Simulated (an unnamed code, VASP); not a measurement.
# Cross-check of SnS2 between VASP and the unnamed code, part 2 of 2

Aim: how closely do two programs agree when they are given the same cell, functional and k mesh? The cell is taken from a series of runs on this material, whose earlier steps may have relaxed, scaled, displaced or heated it; both programs get it as it stands.

VASP 6.6.1 and the unnamed code.

So far: The structure; VASP: zone-centre phonons, PBE.

## (3) the unnamed code: zone-centre phonons, PBE

Level of this step: the unnamed code beside VASP: Kohn-Sham DFT, plane waves, PBE (unnamed code).

The unnamed code runs on its PAW soft_1 files.

The same cell, functional and mesh now go to the unnamed code, which takes its cutoff from its data sets.

input.yaml

```yaml
crystal:
  lattice:
    - [3.7954177182, 0.0, 0.0]
    - [-1.8977088591, 3.2869281619, 0.0]
    - [0.0, 0.0, 30.0]
  atoms:
    - { symbol: Sn, position: [0.3333333333, 0.6666666667, 0.3333333333] }
    - { symbol: S, position: [0.6666666667, 0.3333333333, 0.386822428] }
    - { symbol: S, position: [0.6666666667, 0.3333333333, 0.2798442386] }
  periodic: [true, true, false]
kpoints:
  mp_grid: { grid: [9, 9, 1] }
hamiltonian:
  xc: pbe
  pseudopotentials: { kind: paw, paw: { folder: soft_1 } }
scf:
  occupations: { method: fixed }
output:
  eigenvalues: true
phonons:
  method: dfpt
```

On the command line:

```bash
$ dft run input.yaml --threads 4 --pin off --max-ram 16384MiB --backend cpu --events-out ev --progress --plain --runs-dir out
```

Numbers of over 12 decimals in the logs are rounded to 6 here.

What it wrote:

```text
Engine: dft, aarch64-unknown-linux-gnu
Pseudopotentials: kind: paw
Pseudopotential: Sn, paw, valence charge 14, recommended cutoff 420 eV (normal), soft_1/Sn.paw
Pseudopotential: S, paw, valence charge 6, recommended cutoff 420 eV (normal), soft_1/S.paw
Functional definition: PBE
  parameter kappa = 0.804
  parameter beta = 0.066725
  exchange = pbe_x(kappa = kappa, mu = beta*pi^2/3)
  correlation = pbe_c(beta = beta)
Crystal: 3 atoms, lattice volume = 374.258 Å³
Basis set: ecut = 420 eV, 7301 PW (Γ), exchange–correlation on 54×54×432 points (8 copies of the dense FFT grid, shifted against one another)
Bands: 17, of which v1, the nominal top of the filled ones, is band 13 counted from 1 (12 counted from 0)
Symmetry: 12 space group operations
k-points: 25 of 81 (irreducible under 2 space group operations, time reversal used)
Non-local potential: Sn, projectors of the file, l = 0: 2, l = 1: 2, l = 2: 2, l = 3: 1
Non-local potential: S, projectors of the file, l = 0: 2, l = 1: 2, l = 2: 1
PAW form: soft (Blöchl's): semilocal exchange-correlation on the pseudo side does not see the compensation charge
PAW one-centre angular grid: Sn, 590 points (default); XC on 64 Gauss nodes
PAW one-centre angular grid: S, 110 points (default); XC on 64 Gauss nodes
Initial density: superposition of atomic densities (neutral atoms: chi_scale 0, normalization atom)
Initial wavefunctions: pseudopotential atomic-orbital guess
Functional: x = pbe(κ = 0.804, μ = 0.219515), c = pbe(β = 0.066725)
SCF iter   1: F=—  HF=-7829.213565 eV  |F-HF|=—  |Δ(HF+E_count)|=         —  Δρ=1.76e-2  dr2=2.49e0  ethr=3.10e-3  ⟨swp⟩=7.5  Hψ=2507  notcnv=0  defer=50
preconditioner: auto → none  [insulator: Δε(μ)=0.961 eV  Ē_g=14.675 eV  n_scr=16 (ndim 8)  ℏωp=9.8 eV  f_vac=0.760  ε∞_Penn≈1.4]
SCF iter   2: F=—  HF=-7828.763050 eV  |F-HF|=—  |Δ(HF+E_count)|=   4.51e-1  Δρ=1.02e-2  dr2=9.72e-1  ethr=3.10e-3  ⟨swp⟩=5.0  Hψ=1566  notcnv=0  defer=48
SCF iter   3: F=—  HF=-7828.528489 eV  |F-HF|=—  |Δ(HF+E_count)|=   2.35e-1  Δρ=4.50e-3  dr2=6.22e-2  ethr=3.10e-3  ⟨swp⟩=3.8  Hψ=915  notcnv=0  defer=50
SCF iter   4: F=—  HF=-7828.528047 eV  |F-HF|=—  |Δ(HF+E_count)|=   4.42e-4  Δρ=1.44e-3  dr2=5.65e-3  ethr=2.39e-4  ⟨swp⟩=3.2  Hψ=928  notcnv=0  defer=50
SCF iter   5: F=—  HF=-7828.527927 eV  |F-HF|=—  |Δ(HF+E_count)|=   1.20e-4  Δρ=2.72e-4  dr2=2.05e-4  ethr=2.17e-5  ⟨swp⟩=4.2  Hψ=949  notcnv=0  defer=50
SCF iter   6: F=—  HF=-7828.527974 eV  |F-HF|=—  |Δ(HF+E_count)|=   4.69e-5  Δρ=5.18e-5  dr2=5.95e-6  ethr=7.89e-7  ⟨swp⟩=2.6  Hψ=813  notcnv=0  defer=50
SCF iter   7: F=—  HF=-7828.527982 eV  |F-HF|=—  |Δ(HF+E_count)|=   7.53e-6  Δρ=1.28e-5  dr2=3.43e-7  ethr=2.29e-8  ⟨swp⟩=3.2  Hψ=888  notcnv=0  defer=50
SCF iter   8: F=—  HF=-7828.528029 eV  |F-HF|=—  |Δ(HF+E_count)|=   4.73e-5  Δρ=2.06e-6  dr2=3.25e-8  ethr=1.32e-9  ⟨swp⟩=3.1  Hψ=943  notcnv=0  defer=50
SCF iter   9: F=—  HF=-7828.528029 eV  |F-HF|=—  |Δ(HF+E_count)|=   1.33e-8  Δρ=2.03e-7  dr2=2.28e-10  ethr=1.25e-10  ⟨swp⟩=3.0  Hψ=906  notcnv=0  defer=50
SCF iter  10: F=-7828.528029 eV  HF=-7828.528029 eV  |F-HF|=1.91e-11  |Δ(HF+E_count)|=  7.91e-11  Δρ=5.63e-8  dr2=1.31e-11  ethr=1.00e-12  ⟨swp⟩=21.6  Hψ=5222  notcnv=0
SCF 1 converged in 10 iterations: F = -7828.528029 eV  dr2 = 1.31e-11
  greatest PAW one-centre occupation: 0.993 electrons in one spin orbital (limit 2), on the Sn atom at site 0 (counted from 0), in its partial waves of l = 2
DFPT response loops at Γ: preconditioner auto → none (the input reference at scf.mixing.eps_inf says where Resta's filter doesn't serve); β = 0.50; Broyden in place of MSR1
SCF converged after 10 iterations
Free energy (F): -7828.528029 eV
Harris-Foulkes:  -7828.528029 eV  (|F-HF|=1.91e-11)
Internal energy: -7828.528029 eV  (E = F + TS)
E sigma→0 (E₀):  -7828.528029 eV
Fermi energy:    -6.525424 eV
--- Per-component energies (eV) ---
  E_band       = -462.096614
  E_kinetic    = 373.452765
  E_local      = -31334.227359  (includes V_loc(G=0)·N_el)
  E_nonlocal   = 213.702322
  E_hartree    = 15435.438588
  E_xc         = -299.695652
  E_vxc        = -240.447068  (∫ρ·V_xc dr)
  E_paw        = -5588.229867  (= ΣΔE_a)
  E_vpaw       = -345.454390  (= ΣTr[D̂ρ^β])
  E_aug_tail   = 0.000299  (compensation charges beyond the density's cutoff)
  E_ewald      = 13371.030876
  E_smearing   = -0.000000  (= −TS)
  E_closure    = -0.000000  (closes the sum)
  Σ components = -7828.528029   (vs F -7828.528029, Δ=0.00e0)
--- Band table (eV; the first three rows and the last of 25) ---
  k-point 0: bands = [... 9 lower, -7.5640, -7.5279, -6.7373, -6.7373, -6.0484, -2.6493, -2.0815, -2.0815]
  k-point 1: bands = [... 9 lower, -7.7481, -7.6186, -7.1031, -6.8016, -5.4793, -2.4951, -2.1416, -1.8513]
  k-point 2: bands = [... 9 lower, -8.4535, -8.1525, -7.0906, -6.9558, -5.2191, -2.9783, -1.4904, -1.4300]
  k-point 24: bands = [... 9 lower, -9.5172, -9.4673, -7.7457, -6.7139, -5.0884, -2.9313, -1.4898, -0.8040]
--- Phonons (Γ-DFPT): 4 representative perturbations + reference, on 25 of 81 k-points (Σ response iterations 18) ---
  k mesh reduced under 2 symmetry operations, with k and −k counted as one. Each operation leaves every solved perturbation unchanged. A smaller set is not used because it would not reduce the number of displacements times k-points to solve
  ASR residual: 1.378e-4 → 0.000e0 eV/Å²; symmetrization residual: 1.370e-5 eV/Å²
  ASR residual per site (eV/Å²): 1.38e-4 5.88e-5 5.88e-5
  Γ frequencies (cm⁻¹): -149.70 -149.70 0.00 0.00 0.00 155.34 155.34 296.24 337.88
  non-analytic LO–TO correction: not included (Born effective charges unavailable; polar crystals: no LO–TO splitting at Γ)
```

It took 29 s on 4 threads of Arm Neoverse V1, shared host; peak memory 1.1 GiB.

In the SCF lines HF is the Harris–Foulkes energy and dr2 the Hartree energy of the density residual, in eV; the loop may stop once dr2 is under the threshold and the program's other checks hold. Hψ counts applications of the Hamiltonian.

## (4) Side by side

Known differences besides the potentials themselves: fixed occupations in the unnamed code, narrow Gaussian smearing in VASP; the unnamed code cuts the interaction across the vacuum, VASP repeats the sheet with a dipole correction (LDIPOL); the cutoff is 420 eV in the unnamed code and 500 eV in VASP. Total energies have different zeros and are not compared.

Compared:

| quantity | unnamed code | VASP | difference |
| --- | --- | --- | --- |
| frequency 3 of the sorted lists (cm⁻¹) | 0.0 | -56.1 | +56.1 |

That frequency is where the two lists differ most. Here are all the zone-centre modes by rising frequency (cm⁻¹; imaginary ones negative). Three are rigid translations and should lie at zero:

| program | modes |
| --- | --- |
| unnamed code | -149.7, -149.7, 0.0, 0.0, 0.0, 155.3, 155.3, 296.2, 337.9 |
| VASP | -151.1, -151.1, -56.1, 0.0, 0.0, 154.4, 154.4, 315.4, 337.7 |

Not compared: the zone-centre modes one by one (VASP has an acoustic mode far from zero). Where the cell holds vacuum, a pressure given here is an average over it and none of the material.

## (5) What came out

| Property | Result |
| --- | --- |
| difference in frequency 3 of the sorted lists (zone-centre phonons, PBE) | 56 cm⁻¹ |

In words: The difference in frequency 3 of the sorted lists is 56 cm⁻¹ (zone-centre phonons, PBE). What causes the difference of the zone-centre phonons, PBE pair stays open here. How closely two codes agree says nothing of how well the functional describes the real material.

## A fault in the set-up: the dipole correction in a response run

The run discussed here is from an earlier part, so its input isn't shown above.

The input of VASP's phonon run of SnS2 at PBE combines linear response (IBRION = 8) with the dipole correction (LDIPOL). VASP doesn't warn of that, but in this version the combination can spoil the modes that move atoms along the normal. The modes show it: a free slab can be moved in any direction at no cost, so three of them must be zero, yet only two lie within 10 cm⁻¹ of zero.

The rerun leaves the dipole correction out. Changes to INCAR:

```diff
-LDIPOL = .TRUE.
-IDIPOL = 3
-DIPOL = 0.5 0.5 0.333
-LVHAR = .TRUE.
-KPAR = 2
+KPAR = 4
```

KPAR shares the k points among the ranks. Before and after:

| run | LDIPOL |
| --- | --- |
| first run | on |
| rerun | off |
| finite displacements | on |

The modes in cm⁻¹, with imaginary ones negative and each column sorted, so that a row need not be the same vibration throughout:

| no. | first run | rerun | finite displacements | unnamed code, unchanged |
| --- | --- | --- | --- | --- |
| 1 | -151.1 | -151.1 | -151.3 | -149.7 |
| 2 | -151.1 | -151.1 | -151.3 | -149.7 |
| 3 | -56.1 | -0.3 | -0.2 | 0.0 |
| 4 | 0.0 | 0.0 | -0.1 | 0.0 |
| 5 | 0.0 | 0.0 | -0.1 | 0.0 |
| 6 | 154.4 | 154.4 | 154.4 | 155.3 |
| 7 | 154.4 | 154.4 | 154.4 | 155.3 |
| 8 | 315.4 | 296.2 | 297.0 | 296.2 |
| 9 | 337.7 | 337.5 | 337.6 | 337.9 |

Finite displacements (IBRION = 6) are an independent check, and do work with the dipole correction. Row by row, the rerun and that check differ by at most 0.8 cm⁻¹. The first run was on 2 MPI ranks of Intel Xeon 6975P-C (Granite Rapids), shared host. The new runs used another build of VASP 6.6.1, on 4 MPI ranks of AMD EPYC (Zen 3) in a virtual machine, shared host.

Row by row, the first run and the rerun differ most at no. 3 (-56.1 against -0.3 cm⁻¹) and no. 8 (315.4 against 296.2 cm⁻¹). Row by row, the rerun and the unnamed code differ by at most 1.4 cm⁻¹. The new values replace the first ones. The other numbers above are still those of the first settings.

[Lines on the potential files, build, host, timing and source positions are cut from VASP's logs without a mark.]

[Logs are printed without paths, hosts, clocks, repeated set-up lines and the standing remarks that a program may print on its own settings, such as how far it seeks lower states.]

[Hosts, paths, dates, database ids (printed as entryN), source tags and the programs' standing remarks are cut or masked in the printed files.]

[VASP runs that did not converge can be left out without a line of their own.]
